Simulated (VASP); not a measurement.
# InP: how numerical settings change the zone-centre modes, part 2 of 2

Aim: test the modes of InP against the numerical settings. The starting structure is a measured crystal structure from the Crystallography Open Database.

VASP 6.6.1.

Results so far: reference T2 302.8 cm⁻¹.

## (3) Modes with a 5×5×5 mesh

Level of this step: LDA; plane waves and PAW (In_d, P) (VASP).

Against step 2 the input has a 5×5×5 mesh.

Input file INCAR:

```
SYSTEM = InP
PREC = Accurate
ENCUT = 450
EDIFF = 1E-08
NELM = 100
ISMEAR = 0
SIGMA = 0.03
LREAL = .FALSE.
ALGO = Normal
GGA = CA
NBANDS = 15
LORBIT = 11
LWAVE = .FALSE.
LCHARG = .FALSE.
KPAR = 8
IBRION = 8
LEPSILON = .TRUE.
LPEAD = .TRUE.
ISIF = 2
```

Input file POSCAR:

```
InP
1.0
    0.0000000000      2.9142891894      2.9142891894
    2.9142891894      0.0000000000      2.9142891894
    2.9142891894      2.9142891894      0.0000000000
In P
1 1
Direct
    0.0000000000      0.0000000000      0.0000000000
    0.7500000000      0.7500000000      0.7500000000
```

Input file KPOINTS:

```
Automatic mesh
0
Gamma
5 5 5
0 0 0
```

Potentials, in the order of the species: In_d and P (LDA family, release 64).

Command:

```sh
$ mpirun -np 8 vasp_std
```

The program printed:

```text
[banner, memory and clock lines left out]
running    8 mpi-ranks, on    1 nodes
[...]
[... a notice as in an earlier step ...]

 LDA part: xc-table for (Slater(with rela. corr.)+CA(PZ))
 , standard interpolation
 POSCAR, INCAR and KPOINTS ok, starting setup
[...]
entering main loop
       N       E                     dE             d eps       ncg     rms          rms(c)
DAV:   1     0.106451052233E+03    0.10645E+03   -0.77358E+03   300   0.120E+03
DAV:   2    -0.296987427879E+01   -0.10942E+03   -0.10561E+03   328   0.297E+02
DAV:   3    -0.990174704198E+01   -0.69319E+01   -0.69045E+01   391   0.759E+01
DAV:   4    -0.100858929339E+02   -0.18415E+00   -0.18411E+00   373   0.135E+01
[...]
DAV:  14    -0.963428229094E+01    0.14810E-07   -0.29790E-08   377   0.284E-03    0.294E-03
DAV:  15    -0.963428228046E+01    0.10484E-07   -0.33685E-08   356   0.174E-03    0.696E-04
DAV:  16    -0.963428228061E+01   -0.14597E-09   -0.18895E-09   171   0.274E-04
   1 F= -.96342823E+01 E0= -.96342823E+01  d E =-.236411E-11
[...]
RMM:  19    -0.236872238138E+00    0.22058E-08   -0.47270E-08   798   0.196E-06    0.190E-06
 first order change of Fermi-energy   0.31849E-04
 force on displaced ion       1 direction 1 :  -8.289  -0.000  -0.000
 Born effective charge ion    1 direction 1 :   2.460   0.000   0.000
 Linear response progress:
  Degree of freedom:   2/  2
       N       E                     dE             d eps       ncg     rms          rms(c)
RMM:   1    -0.501509918941E-01   -0.50151E-01    0.36082E-02  1703   0.185E+00
RMM:   2    -0.483816903421E-01    0.17693E-02   -0.41114E-04  1320   0.654E-01    0.154E-01
RMM:   3    -0.489539121608E-01   -0.57222E-03   -0.16586E-03  1488   0.281E-01    0.595E-02
RMM:   4    -0.492031432532E-01   -0.24923E-03   -0.24974E-04  1514   0.106E-01    0.182E-02
[...]
RMM:  10    -0.492226881396E-01   -0.47812E-07    0.84467E-08  1581   0.224E-04    0.143E-04
RMM:  11    -0.492227928533E-01   -0.10471E-06   -0.23417E-08  1653   0.769E-05    0.525E-05
RMM:  12    -0.492227865243E-01    0.63290E-08    0.29099E-08  1626   0.296E-05    0.380E-05
 first order change of Fermi-energy   0.38586E-04
 force on displaced ion       2 direction 1 :  -8.255   0.000   0.000
 Born effective charge ion    2 direction 1 :  -2.456   0.000   0.000
 Born effective charges drift removed
 Linear response finished
```

Wall time 25 s (8 MPI ranks of Intel Xeon 6975P-C (Granite Rapids), shared host); peak memory 1.7 GiB; 3.1 min of CPU time.

From OUTCAR (step 3):

```text
  Total        0.0091202      0.0091202      0.0091202     -0.0000000      0.0000000      0.0000000
  in kB        0.2951811      0.2951811      0.2951811     -0.0000000      0.0000000      0.0000000
  external PRESSURE =       0.2951811 kB  Pullay stress =       0.0000000 kB

 POSITION                                       TOTAL-FORCE (eV/Angst)
 -----------------------------------------------------------------------------------
      0.00000      0.00000      0.00000         0.000000      0.000000      0.000000
      4.37143      4.37143      4.37143        -0.000000     -0.000000     -0.000000
 -----------------------------------------------------------------------------------
    total drift:                                0.000000      0.000000      0.000000

 MACROSCOPIC STATIC DIELECTRIC TENSOR (including local field effects in DFT)
 ------------------------------------------------------
          10.730378    -0.000000     0.000000
          -0.000000    10.730378    -0.000000
           0.000000     0.000000    10.730378
 ------------------------------------------------------

 MACROSCOPIC STATIC DIELECTRIC TENSOR IONIC CONTRIBUTION
 ------------------------------------------------------
           2.675138     0.000000    -0.000000
           0.000000     2.675138     0.000000
          -0.000000     0.000000     2.675138
 ------------------------------------------------------

[... 1 part as in an earlier step ...]

[... 1 further part left out ...]
```

With a 5×5×5 mesh the mode is T2 303.5 cm⁻¹, +0.7 cm⁻¹ from the reference.

## (4) Modes with a cutoff of 260 eV

Against step 2 the input has ENCUT = 260.

INCAR, as its differences from that of step 3:

```diff
@@ -2,3 +2,3 @@
 PREC = Accurate
-ENCUT = 450
+ENCUT = 260
 EDIFF = 1E-08
```

POSCAR is that of step 3.

Input file KPOINTS:

```
Automatic mesh
0
Gamma
10 10 10
0 0 0
```

Command:

```sh
$ mpirun -np 8 vasp_std
```

The program printed:

```text
[... set-up lines as in an earlier step ...]
 entering main loop
       N       E                     dE             d eps       ncg     rms          rms(c)
DAV:   1     0.868302854354E+02    0.86830E+02   -0.57432E+03  1441   0.799E+02
DAV:   2    -0.542698329301E+01   -0.92257E+02   -0.89548E+02  1648   0.231E+02
DAV:   3    -0.100112863733E+02   -0.45843E+01   -0.45716E+01  1795   0.571E+01
DAV:   4    -0.101062041082E+02   -0.94918E-01   -0.94902E-01  1866   0.912E+00
[...]
DAV:  12    -0.966883083271E+01    0.27202E-05   -0.60991E-06  1621   0.164E-02    0.979E-03
DAV:  13    -0.966883086373E+01   -0.31013E-07   -0.64322E-07  1858   0.429E-03    0.776E-03
DAV:  14    -0.966883085458E+01    0.91445E-08   -0.26299E-08  1755   0.281E-03
   1 F= -.96688309E+01 E0= -.96688309E+01  d E =-.141771E-20
 Linear response reoptimize wavefunctions to high precision
DAV:   1    -0.966883084711E+01    0.74701E-08   -0.29548E-08  1851   0.136E-03
DAV:   2    -0.966883084726E+01   -0.14916E-09   -0.17434E-09  1450   0.232E-04
[...]
RMM:  17    -0.233348790741E+00    0.17006E-08   -0.78381E-08  9840   0.344E-05    0.196E-05
 first order change of Fermi-energy   0.40903E-05
 force on displaced ion       1 direction 1 :  -8.283  -0.000  -0.000
 Born effective charge ion    1 direction 1 :   2.468   0.000   0.000
 Linear response progress:
  Degree of freedom:   2/  2
       N       E                     dE             d eps       ncg     rms          rms(c)
RMM:   1    -0.501052479220E-01   -0.50105E-01    0.35629E-02 10826   0.177E+00
RMM:   2    -0.482935069579E-01    0.18117E-02   -0.81112E-04  8323   0.588E-01    0.155E-01
RMM:   3    -0.487569902067E-01   -0.46348E-03   -0.13051E-03  9360   0.236E-01    0.594E-02
RMM:   4    -0.489897741027E-01   -0.23278E-03   -0.17143E-04  9606   0.893E-02    0.173E-02
[...]
RMM:  10    -0.490131072096E-01   -0.19193E-06    0.98205E-08 10057   0.184E-04    0.424E-05
RMM:  11    -0.490130948299E-01    0.12380E-07   -0.13709E-07 10621   0.744E-05    0.244E-05
RMM:  12    -0.490130896402E-01    0.51897E-08   -0.59334E-08 10455   0.332E-05    0.510E-06
 first order change of Fermi-energy   0.11515E-03
 force on displaced ion       2 direction 1 :  -8.236  -0.000  -0.000
 Born effective charge ion    2 direction 1 :  -2.469   0.000   0.000
 Born effective charges drift removed
 Linear response finished
```

It took 28 s on 8 MPI ranks; peak memory 2.2 GiB.

From OUTCAR (step 4):

```text
  Total       -0.0660818     -0.0660818     -0.0660818      0.0000000      0.0000000      0.0000000
  in kB       -2.1387726     -2.1387726     -2.1387726      0.0000000      0.0000000      0.0000000
  external PRESSURE =      -2.1387726 kB  Pullay stress =       0.0000000 kB

 POSITION                                       TOTAL-FORCE (eV/Angst)
 -----------------------------------------------------------------------------------
      0.00000      0.00000      0.00000        -0.000000      0.000000      0.000000
      4.37143      4.37143      4.37143         0.000000     -0.000000     -0.000000
 -----------------------------------------------------------------------------------
    total drift:                               -0.000002     -0.000002     -0.000002

 MACROSCOPIC STATIC DIELECTRIC TENSOR (including local field effects in DFT)
 ------------------------------------------------------
          11.297343    -0.000000    -0.000000
          -0.000000    11.297343     0.000000
           0.000000    -0.000000    11.297343
 ------------------------------------------------------

 MACROSCOPIC STATIC DIELECTRIC TENSOR IONIC CONTRIBUTION
 ------------------------------------------------------
           2.702588     0.000000     0.000000
           0.000000     2.702588    -0.000000
           0.000000    -0.000000     2.702588
 ------------------------------------------------------

[... 1 part as in an earlier step ...]

[... 1 further part left out ...]
```

With a cutoff of 260 eV the mode is T2 303.2 cm⁻¹, +0.4 cm⁻¹ from the reference.

## (5) Modes with a 12×12×12 mesh

Against step 2 the input has a 12×12×12 mesh.

INCAR, as its differences from that of step 4:

```diff
@@ -2,3 +2,3 @@
 PREC = Accurate
-ENCUT = 260
+ENCUT = 450
 EDIFF = 1E-08
```

POSCAR is that of step 4.

Input file KPOINTS:

```
Automatic mesh
0
Gamma
12 12 12
0 0 0
```

Command:

```sh
$ mpirun -np 8 vasp_std
```

The program printed:

```text
[... set-up lines as in an earlier step ...]
 entering main loop
       N       E                     dE             d eps       ncg     rms          rms(c)
DAV:   1     0.105548517940E+03    0.10555E+03   -0.78993E+03  2182   0.122E+03
DAV:   2    -0.285321930801E+01   -0.10840E+03   -0.10412E+03  2300   0.293E+02
DAV:   3    -0.992020300523E+01   -0.70670E+01   -0.70307E+01  2818   0.778E+01
DAV:   4    -0.101077713785E+02   -0.18757E+00   -0.18751E+00  2676   0.136E+01
[...]
DAV:  14    -0.967480571467E+01    0.25155E-07   -0.39156E-08  2755   0.307E-03    0.308E-03
DAV:  15    -0.967480570452E+01    0.10151E-07   -0.32994E-08  2643   0.173E-03    0.783E-04
DAV:  16    -0.967480570458E+01   -0.61391E-10   -0.14880E-09  1535   0.254E-04
   1 F= -.96748057E+01 E0= -.96748057E+01  d E =-.183366E-16
 Linear response reoptimize wavefunctions to high precision
DAV:   1    -0.967480570458E+01    0.43201E-11   -0.21124E-10  1759   0.161E-04
 Linear response to external field (no local field effect), progress :
  Direction:   1
[...]
RMM:  20    -0.236889010050E+00    0.77000E-08   -0.64440E-09 10451   0.741E-05    0.589E-07
 first order change of Fermi-energy   0.10065E-04
 force on displaced ion       1 direction 1 :  -8.251  -0.000  -0.000
 Born effective charge ion    1 direction 1 :   2.470   0.000   0.000
 Linear response progress:
  Degree of freedom:   2/  2
       N       E                     dE             d eps       ncg     rms          rms(c)
RMM:   1    -0.503452927844E-01   -0.50345E-01    0.33490E-02 17848   0.184E+00
RMM:   2    -0.482480239723E-01    0.20973E-02   -0.33193E-04 13706   0.654E-01    0.153E-01
RMM:   3    -0.488218060527E-01   -0.57378E-03   -0.15651E-03 15541   0.276E-01    0.587E-02
RMM:   4    -0.490673479893E-01   -0.24554E-03   -0.20355E-04 15771   0.104E-01    0.180E-02
[...]
RMM:  12    -0.490905767334E-01   -0.30242E-07    0.28844E-08 17238   0.467E-05    0.455E-05
RMM:  13    -0.490905546243E-01    0.22109E-07    0.24948E-08 15769   0.305E-05    0.609E-05
RMM:  14    -0.490905562868E-01   -0.16624E-08    0.19408E-08 16191   0.264E-05    0.166E-05
 first order change of Fermi-energy   0.94878E-04
 force on displaced ion       2 direction 1 :  -8.218   0.000   0.000
 Born effective charge ion    2 direction 1 :  -2.472   0.000   0.000
 Born effective charges drift removed
 Linear response finished
```

It took 1.9 min on 8 MPI ranks; peak memory 4.9 GiB.

From OUTCAR (step 5):

```text
  Total        0.0027439      0.0027439      0.0027439      0.0000000     -0.0000000     -0.0000000
  in kB        0.0888092      0.0888092      0.0888092      0.0000000     -0.0000000     -0.0000000
  external PRESSURE =       0.0888092 kB  Pullay stress =       0.0000000 kB

 MACROSCOPIC STATIC DIELECTRIC TENSOR (including local field effects in DFT)
 ------------------------------------------------------
          11.354850     0.000000    -0.000000
          -0.000000    11.354850     0.000000
          -0.000000     0.000000    11.354850
 ------------------------------------------------------

 MACROSCOPIC STATIC DIELECTRIC TENSOR IONIC CONTRIBUTION
 ------------------------------------------------------
           2.715097     0.000000     0.000000
           0.000000     2.715097    -0.000000
           0.000000    -0.000000     2.715097
 ------------------------------------------------------

[... 2 parts as in an earlier step ...]

[... 1 further part left out ...]
```

With a 12×12×12 mesh the mode is T2 302.8 cm⁻¹, as with the reference.

## (6) Modes with finite displacements

Against step 2 the input has IBRION = 6, NFREE = 2, POTIM = 0.015, no LEPSILON and no LPEAD (also changed: NSW).

INCAR, as its differences from that of step 5:

```diff
@@ -15,5 +15,6 @@
 KPAR = 8
-IBRION = 8
-LEPSILON = .TRUE.
-LPEAD = .TRUE.
+IBRION = 6
+NFREE = 2
+POTIM = 0.015
+NSW = 1
 ISIF = 2
```

POSCAR is that of step 5.

Input file KPOINTS:

```
Automatic mesh
0
Gamma
10 10 10
0 0 0
```

Command:

```sh
$ mpirun -np 8 vasp_std
```

The program printed:

```text
[... set-up lines as in an earlier step ...]
 entering main loop
       N       E                     dE             d eps       ncg     rms          rms(c)
[... 16 cycles as in an earlier step ...]
   1 F= -.96743658E+01 E0= -.96743658E+01  d E =-.917777E-15
[...]
2 F= -.96734342E+01 E0= -.96734342E+01  d E =-.684858E-13
[...]
3 F= -.96734342E+01 E0= -.96734342E+01  d E =-.691714E-13
[...]
4 F= -.96734412E+01 E0= -.96734412E+01  d E =-.694632E-13
[...]
5 F= -.96734412E+01 E0= -.96734412E+01  d E =-.693993E-13
 Finite differences progress:
  Degree of freedom:   2/  2
  Displacement:        2/  2
  Total:               4/  4
```

It took 21 s on 8 MPI ranks; peak memory 2.4 GiB.

From OUTCAR (step 6):

```text
  Total        0.0013758      0.0040326      0.0040326      0.0000000     -0.1244952      0.0000000
  in kB        0.0445291      0.1305165      0.1305165      0.0000000     -4.0293515      0.0000000
  external PRESSURE =       0.1018541 kB  Pullay stress =       0.0000000 kB

 POSITION                                       TOTAL-FORCE (eV/Angst)
 -----------------------------------------------------------------------------------
      0.00000      0.00000      0.00000        -0.123237     -0.000000     -0.000000
      4.35643      4.37143      4.37143         0.123237      0.000000      0.000000
 -----------------------------------------------------------------------------------
    total drift:                               -0.000045     -0.000000     -0.000000

  FREE ENERGIE OF THE ION-ELECTRON SYSTEM (eV)
  ---------------------------------------------------
  free  energy   TOTEN  =        -9.6734412368 eV

  energy  without entropy=       -9.6734412368  energy(sigma->0) =       -9.67344124

[... 2 parts as in an earlier step ...]

[... 1 further part left out ...]
[key lines of the parts left out:]
E-fermi :   5.3536
```

The last energy, forces and stress in OUTCAR belong to the last displaced cell, not to that of POSCAR.

With finite displacements the mode is T2 302.8 cm⁻¹, as with the reference.

## (7) Comparison

```
                 run     T2                method  core minutes
           reference  302.8   perturbation theory          11.1
        a 5×5×5 mesh  303.5   perturbation theory          3.33
  a cutoff of 260 eV  303.2   perturbation theory          3.73
     a 12×12×12 mesh  302.8   perturbation theory          15.6
finite displacements  302.8  finite displacements           2.8
```

Modes are in cm⁻¹, degenerate ones as one, matched between runs by symmetry and order. A number in brackets counts the listed modes of one symmetry from the lowest. The symmetry labels come from an automatic analysis and can be wrong where levels nearly coincide. Core minutes are wall time times ranks of the run shown, on a shared host.

## (8) What came out

| Item | Value |
| --- | --- |
| T2, reference | 302.8 cm⁻¹ |
| T2, a 5×5×5 mesh | 303.5 cm⁻¹ |
| T2, a cutoff of 260 eV | 303.2 cm⁻¹ |
| T2, a 12×12×12 mesh | 302.8 cm⁻¹ |
| T2, finite displacements | 302.8 cm⁻¹ |

In words: The largest change comes with a 5×5×5 mesh: +0.7 cm⁻¹ in T2. On finer settings the modes change by less than 0.1 cm⁻¹ with a 12×12×12 mesh. Other changes move the modes by more: +0.7 cm⁻¹ in T2 with a 5×5×5 mesh and +0.4 cm⁻¹ in T2 with a cutoff of 260 eV. The dielectric constants and Born charges in the logs aren't compared here; at a small gap they can be far off, and in a run without a gap they mean nothing. The frequencies are harmonic, and the splitting of polar modes by their long-range field is left out. Further runs on this material are not shown.

## Correction: too coarse a k mesh for the dielectric tensor

The dielectric tensor of the phonon run in step 3 comes from a 5×5×5 mesh. It converges far more slowly with the k mesh than the energy does, because the transitions with the least energy weigh most and often lie in a small part of the zone. VASP doesn't warn of that, so only denser meshes can show it.

The rerun has a denser mesh (without the modes, to save time). Changes to INCAR:

```diff
-IBRION = 8
```

KPOINTS:

```
Automatic mesh
0
Gamma
20 20 20
0 0 0
```

VASP rounds the bands to 16 for these ranks. Before and after:

| run | k mesh | ε∞ xx | Born charge xx of the first In (e) | Born charge xx of the first P (e) | wall time |
| --- | --- | --- | --- | --- | --- |
| first run | 5×5×5 | 10.730 | 2.460 | -2.460 | 25 s |
| the same again | 5×5×5 | 10.730 | 2.460 | -2.460 | 37 s |
| test | 8×8×8 | 11.163 | 2.470 | -2.470 | 36 s |
| test | 10×10×10 | 11.289 | 2.473 | -2.473 | 50 s |
| test | 15×15×15 | 11.405 | 2.473 | -2.473 | 2.2 min |
| rerun | 20×20×20 | 11.441 | 2.472 | -2.472 | 4.7 min |

The last step of the series changes these results by at most 0.037 in ε∞ and 0.001 e, which is about how well the rerun is converged in this setting. The first run was on 8 MPI ranks of Intel Xeon 6975P-C (Granite Rapids), shared host. The new runs used another build of VASP 6.6.1, on 16 MPI ranks of AMD EPYC (Zen 4) in a virtual machine, shared host.

The same test was made on these other runs of the study:

| run | quantity | first | rerun | wall time, on various hosts |
| --- | --- | --- | --- | --- |
| LDA phonon run, 10×10×10 mesh (step 4), rerun on 20×20×20 | ε∞ xx | 11.297 | 11.449 | 28 s (8 ranks) → 2.9 min (8 ranks) |
| LDA phonon run, 12×12×12 mesh (step 5), rerun on 24×24×24 | ε∞ xx | 11.355 | 11.454 | 1.9 min (8 ranks) → 8.8 min (8 ranks) |

ε∞ xx goes from 10.730 to 11.441 (+6.6 %). The new values replace the first ones. Whatever else rests on the first run is still printed as it gave it, and may be off too.

[Lines on the potential files, build, host, timing and source positions are cut from VASP's logs without a mark.]

[Logs are printed without paths, hosts, clocks, repeated set-up lines and the standing remarks that a program may print on its own settings, such as how far it seeks lower states.]

[Hosts, paths, dates, database ids (printed as entryN), source tags and the programs' standing remarks are cut or masked in the printed files.]
